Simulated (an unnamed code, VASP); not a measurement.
**Mo2N: VASP beside the unnamed code**

Wanted: the spread between two codes on one cell, functional and k mesh. The cell is taken from a series of runs on this material, whose earlier steps may have relaxed, scaled, displaced or heated it; both programs get it as it stands.

Main program and level: unnamed code; plane waves, with VASP 6.6.1 beside it; PBE.

**1. Set-up**

The cell holds 3 atoms: 1 N and 2 Mo. Cell: a = 2.745 Å, b = 2.787 Å, c = 28.600 Å, α = 90.0°, β = 90.0°, γ = 119.5°. Vacuum lies along c.

**2. The unnamed code: zone-centre phonons, PBE**

The unnamed code runs on its PAW soft_1 files.

Second derivatives magnify differences that forces hide, and they need a tight electronic threshold.

The input, input.yaml:

```yaml
crystal:
  lattice:
    - [2.7451225334, 0.0, 0.0]
    - [-1.3725612667, 2.4258631126, 0.0]
    - [0.0, 0.0, 28.6]
  atoms:
    - { symbol: "N", position: [0.0, 0.0, 0.3496503497] }
    - { symbol: Mo, position: [0.3304968076, 0.6609936153, 0.3991704963] }
    - { symbol: Mo, position: [0.6695031924, 0.3390063847, 0.300130203] }
  periodic: [true, true, false]
kpoints:
  mp_grid: { grid: [18, 18, 1] }
hamiltonian:
  xc: pbe
  pseudopotentials: { kind: paw, paw: { folder: soft_1 } }
scf:
  occupations: { method: methfessel_paxton, width: 0.2 }
output:
  eigenvalues: true
phonons:
  method: dfpt
```

On the command line:

```
$ dft run input.yaml --threads 4 --pin off --max-ram 16384MiB --backend cpu --events-out ev --progress --plain --runs-dir out
```

Numbers of over 12 decimals in the logs are rounded to 6 here.

Log:

```text
Warning: crystal.symmetry: narrowed to the stabiliser of the run's FFT grids — unitary ops 4 → 2. A phonons.method: dfpt run fills in the rows of the dynamical matrix that it does not solve by its symmetry operations, which is exact only for operations that map its FFT grids onto themselves: filled in by any other, the frequencies could depend on the order in which like atoms are typed, or, by more than the grids' own error, on where the crystal sits among the grids' points. Excluded: 2 operations. The run can therefore solve more perturbations, solve them on more k-points, or both, and cost more. [rest of the remark cut]
Engine: dft, aarch64-unknown-linux-gnu
Pseudopotentials: kind: paw
Pseudopotential: N, paw, valence charge 5, recommended cutoff 420 eV (normal), soft_1/N.paw
Pseudopotential: Mo, paw, valence charge 14, recommended cutoff 420 eV (normal), soft_1/Mo.paw
Functional definition: PBE
  parameter kappa = 0.804
  parameter beta = 0.066725
  exchange = pbe_x(kappa = kappa, mu = beta*pi^2/3)
  correlation = pbe_c(beta = beta)
Crystal: 3 atoms, lattice volume = 190.456 Å³
Basis set: ecut = 420 eV, 3735 PW (Γ), exchange–correlation on 40×40×384 points (8 copies of the dense FFT grid, shifted against one another)
Bands: 21, of which v1, the nominal top of the filled ones, is band 17 counted from 1 (16 counted from 0)
Symmetry: 4 space group operations
k-points: 91 of 324 (irreducible under 2 space group operations, time reversal used)
Non-local potential: N, projectors of the file, l = 0: 2, l = 1: 2, l = 2: 1
Non-local potential: Mo, projectors of the file, l = 0: 3, l = 1: 2, l = 2: 2, l = 3: 1
PAW form: soft (Blöchl's): semilocal exchange-correlation on the pseudo side does not see the compensation charge
PAW one-centre angular grid: N, 110 points (default); XC on 64 Gauss nodes
PAW one-centre angular grid: Mo, 590 points (default); XC on 64 Gauss nodes
Initial density: superposition of atomic densities (neutral atoms: chi_scale 0, normalization atom)
Initial wavefunctions: pseudopotential atomic-orbital guess
Functional: x = pbe(κ = 0.804, μ = 0.219515), c = pbe(β = 0.066725)
SCF iter   1: F=—  HF=-10297.522271 eV  |F-HF|=—  |Δ(HF+E_count)|=         —  Δρ=7.77e-2  dr2=1.57e1  ethr=3.10e-3  ⟨swp⟩=11.5  Hψ=15607  notcnv=0
preconditioner: auto → LDOS  [metal: Δε(μ)=0.018 eV  Ē_g=8.042 eV  σ=0.200 eV  W_gap=0.07  n_scr=18 (ndim 8)  ℏωp=11.1 eV  f_vac=0.732  D(μ)=2.48/eV (n_scr^D=12)  β→1.0]
SCF iter   2: F=—  HF=-10294.385024 eV  |F-HF|=—  |Δ(HF+E_count)|=    3.14e0  S|Δr|=    0.00e0  Δρ=3.96e-2  dr2=2.45e0  ethr=3.10e-3  ⟨swp⟩=11.5  Hψ=24871  notcnv=0
automatic band count: the SCF goes on with 25 bands, as 21 were too few: they end inside the smearing window of the response
SCF iter   3: F=—  HF=-10293.913094 eV  |F-HF|=—  |Δ(HF+E_count)|=   4.72e-1  S|Δr|=    0.00e0  Δρ=8.35e-3  dr2=1.53e-1  ethr=3.10e-3  ⟨swp⟩=3.7  Hψ=6599  notcnv=0  defer=149
SCF iter   4: F=—  HF=-10293.883028 eV  |F-HF|=—  |Δ(HF+E_count)|=   3.01e-2  S|Δr|=    0.00e0  Δρ=1.50e-3  dr2=9.15e-3  ethr=4.64e-4  ⟨swp⟩=3.7  Hψ=5016  notcnv=0  defer=149
SCF iter   5: F=—  HF=-10293.882820 eV  |F-HF|=—  |Δ(HF+E_count)|=   2.08e-4  S|Δr|=    0.00e0  Δρ=5.36e-4  dr2=7.82e-4  ethr=2.77e-5  ⟨swp⟩=3.7  Hψ=4676  notcnv=0  defer=149
SCF iter   6: F=—  HF=-10293.882860 eV  |F-HF|=—  |Δ(HF+E_count)|=   4.00e-5  S|Δr|=    0.00e0  Δρ=1.69e-4  dr2=9.58e-5  ethr=2.37e-6  ⟨swp⟩=4.2  Hψ=5180  notcnv=0  defer=149
SCF iter   7: F=—  HF=-10293.882903 eV  |F-HF|=—  |Δ(HF+E_count)|=   4.35e-5  S|Δr|=    0.00e0  Δρ=4.42e-5  dr2=1.32e-5  ethr=2.90e-7  ⟨swp⟩=3.6  Hψ=4285  notcnv=0  defer=149
SCF iter   8: F=—  HF=-10293.882908 eV  |F-HF|=—  |Δ(HF+E_count)|=   4.51e-6  S|Δr|=    0.00e0  Δρ=1.19e-5  dr2=9.89e-7  ethr=4.00e-8  ⟨swp⟩=3.1  Hψ=3526  notcnv=0  defer=149
SCF iter   9: F=—  HF=-10293.883077 eV  |F-HF|=—  |Δ(HF+E_count)|=   1.69e-4  S|Δr|=    0.00e0  Δρ=4.52e-6  dr2=4.59e-8  ethr=3.00e-9  ⟨swp⟩=3.8  Hψ=4608  notcnv=0  defer=149
SCF iter  10: F=—  HF=-10293.883077 eV  |F-HF|=—  |Δ(HF+E_count)|=   2.48e-8  S|Δr|=    0.00e0  Δρ=1.04e-6  dr2=1.43e-9  ethr=1.39e-10  ⟨swp⟩=3.8  Hψ=4883  notcnv=0  defer=149
SCF iter  11: F=—  HF=-10293.883077 eV  |F-HF|=—  |Δ(HF+E_count)|=   1.03e-8  S|Δr|=    0.00e0  Δρ=2.39e-7  dr2=8.32e-11  ethr=4.32e-12  ⟨swp⟩=4.0  Hψ=5374  notcnv=0  defer=149
SCF iter  12: F=-10293.883077 eV  HF=-10293.883077 eV  |F-HF|=4.37e-11  |Δ(HF+E_count)|=  2.44e-10  S|Δr|=    0.00e0  Δρ=4.13e-8  dr2=2.75e-12  ethr=1.00e-12  ⟨swp⟩=24.9  Hψ=21397  notcnv=0
SCF 1 converged in 12 iterations: F = -10293.883077 eV  dr2 = 2.75e-12
  greatest PAW one-centre occupation: 0.999 electrons in one spin orbital (limit 2), on the Mo atom at site 2 (counted from 0), in its partial waves of l = 0
DFPT response loops at Γ: preconditioner auto → none (partly filled bands, converged f_vac=0.736); β = 0.50; Broyden in place of MSR1
SCF converged after 12 iterations
Stability not checked: this state was not tested for a lower state beside it, because cold or Methfessel-Paxton smearing, or corrected tetrahedra, fill the levels in a way that the test cannot read (fill_not_monotonic; see scf.lower_state_search)
Free energy (F): -10293.883077 eV
Harris-Foulkes:  -10293.883077 eV  (|F-HF|=4.37e-11)
Internal energy: -10293.882642 eV  (E = F + TS)
E sigma→0 (E₀):  -10293.882969 eV
Entropy (-TS):   -0.000435 eV (-0.145 meV/atom)
Fermi energy:    -5.088613 eV
--- Per-component energies (eV) ---
  E_band       = -926.853491
  E_kinetic    = 971.983244
  E_local      = -83981.567946  (includes V_loc(G=0)·N_el)
  E_nonlocal   = 333.172705
  E_hartree    = 41300.426165
  E_xc         = -409.641542
  E_vxc        = -511.789326  (∫ρ·V_xc dr)
  E_paw        = -6551.713930  (= ΣΔE_a)
  E_vpaw       = -339.505244  (= ΣTr[D̂ρ^β])
  E_aug_tail   = 0.000991  (compensation charges beyond the density's cutoff)
  E_ewald      = 38043.457671
  E_smearing   = -0.000435  (= −TS)
  E_closure    = -0.000000  (closes the sum)
  Σ components = -10293.883077   (vs F -10293.883077, Δ=0.00e0)
--- Band table (eV; the first three rows and the last of 91) ---
  k-point 0: bands = [... 13 lower, -6.4710, -6.0951, -6.0774, -6.0589, -5.6303, -4.8234, -4.4821, -4.0533, ... 4 higher]
  k-point 1: bands = [... 13 lower, -6.7321, -6.0559, -6.0261, -5.9584, -5.7105, -4.9176, -4.5541, -3.8554, ... 4 higher]
  k-point 2: bands = [... 13 lower, -7.1753, -6.2828, -6.0259, -5.6616, -5.6078, -4.9361, -4.6259, -3.7039, ... 4 higher]
  k-point 90: bands = [... 13 lower, -7.0070, -6.6004, -6.2476, -5.0517, -3.8495, -3.4698, -2.3261, -2.1061, ... 4 higher]
  ° read free of the cell's end (the report's vacuum.weakly_bound_levels)
--- Phonons (Γ-DFPT): 9 representative perturbations + reference, on 91 of 324 k-points (Σ response iterations 49) ---
  ASR residual: 6.115e-5 → 0.000e0 eV/Å²; symmetrization residual: 1.313e-5 eV/Å²
  The last average, over the group as it would stand without the narrowing to the FFT grids, took up to 1.911e-6 eV/Å² of the zone centre's force constants
  ASR residual per site (eV/Å²): 4.86e-5 6.11e-5 6.06e-5
  Γ frequencies (cm⁻¹): 0.00 0.00 0.00 117.08 127.25 192.07 290.41 291.23 577.31
  non-analytic LO–TO correction: not included (Born effective charges unavailable; polar crystals: no LO–TO splitting at Γ)
```

Wall time 2.1 min (4 threads of Arm Neoverse V1, shared host); peak memory 1.2 GiB.

The column dr2 measures how far the density is from self-consistency, as an energy; F and HF (Harris–Foulkes) agree once it is small.

(Part 1 of 2 ends here.)

[Lines on the potential files, build, host, timing and source positions are cut from VASP's logs without a mark.]

[Logs are printed without paths, hosts, clocks, repeated set-up lines and the standing remarks that a program may print on its own settings, such as how far it seeks lower states.]

[Hosts, paths, dates, database ids (printed as entryN), source tags and the programs' standing remarks are cut or masked in the printed files.]

[VASP runs that did not converge can be left out without a line of their own.]
